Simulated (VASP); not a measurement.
Crystal: Ga2PN.

```
Ga P N
1.0
    -2.59392    2.55532    4.98411
     2.57669   -2.55232    4.97380
     2.54532    2.50372   -4.98258
Ga P N
4 2 2
Direct
  0.58628 0.63152 0.45041
  0.19053 0.11984 0.55905
  0.86272 0.41930 0.04010
  0.37424 0.80710 0.92044
  0.98872 0.00319 0.98630
  0.75680 0.25672 0.50978
  0.48791 0.50443 0.99183
  0.23301 0.74955 0.49123
```

The cell was built by a generator and needn't be a form met in nature.

| Item | Value |
| --- | --- |
| Program | VASP 6.6.1 |
| Task | relaxation of cell and atoms |
| Functional | PBE |
| Potentials or basis | VASP PAW PBE potentials, release 64 (Ga_d, P, N) |
| Cutoff | 520 eV |
| k mesh | 5 × 5 × 5 |
| Occupations | gaussian, width 0.05 eV |
| Spin | no spin polarisation |

At the start: pressure -1.5 GPa; volume 16.13 Å³/atom.

**Question.** Where does the relaxation end?

**Answer.** Over 15 steps the energy falls by 40.5 meV/atom and the volume is 15.77 Å³/atom (-2.2 %); space group I-42d (No. 122, to 0.05 Å).

Step by step:
```tsv
step	energy change (eV)	largest force (eV/Å)	pressure (GPa)	volume (Å³)
1	0.0000	1.3993	-1.47	129.00
2	-0.2815	0.4718	-0.02	126.23
3	-0.2832	0.4235	-0.09	126.02
4	-0.3115	0.2299	0.45	125.62
5	-0.3124	0.2262	0.47	125.55
6	-0.3202	0.0879	-0.35	126.35
7	-0.3203	0.0896	-0.32	126.40
8	-0.3204	0.0942	-0.52	126.51
9	-0.3204	0.1042	-0.15	126.44
10	-0.3204	0.0934	-0.36	126.49
11	-0.3227	0.0644	0.02	126.05
12	-0.3229	0.0611	0.41	125.93
13	-0.3228	0.0860	0.03	125.98
14	-0.3229	0.0561	0.21	125.95
15	-0.3238	0.0256	0.16	126.18
```

Final structure:
```
Ga P N
1.0
    -2.52252    2.52656    4.95170
     2.52451   -2.52376    4.95161
     2.52163    2.52330   -4.95030
Ga P N
4 2 2
Cartesian
  1.2508 0.9574 3.7309
  1.2499 1.5321 -1.2240
  -0.9840 1.2427 6.2032
  3.4831 1.2413 1.2528
  2.5109 2.5065 4.9666
  -0.0140 2.5050 2.4909
  2.5114 2.5056 0.0155
  2.5097 -0.0188 2.4901
```

Cost: the PBE cell relaxation behind this (8 atoms in its input) took 5.2 min on 4 MPI ranks of Intel Xeon 6975P-C (Granite Rapids). The command was `mpirun -np 4 vasp_std > vasp.out`. The host was shared with other jobs.

Checking the settings:

The output of the VASP run above holds a warning:

```
You have a (more or less) 'small supercell' and for smaller cells
it is recommended to use the reciprocal-space projection scheme!
The real-space optimization is not efficient for small cells and it
is also less accurate ...
Therefore, set LREAL=.FALSE. in the INCAR file.
```

LREAL = Auto evaluates the projectors on a real-space grid. That approximation is meant to save time in large cells, and LREAL = .FALSE. avoids its error.

The run was repeated with this line in the INCAR, and nothing else changed:

```
LREAL = .FALSE.
```

The warning no longer appears.

|  | first run | second run |
| --- | --- | --- |
| relaxed volume per atom (Å³) | 15.77 | 15.77 |

Here the values hardly move, which could only be known by checking.

Both runs used VASP 6.6.1, the later one in a build with local bug fixes. The second took 20 min on one core of an Intel Xeon 6975P-C, on a shared host.
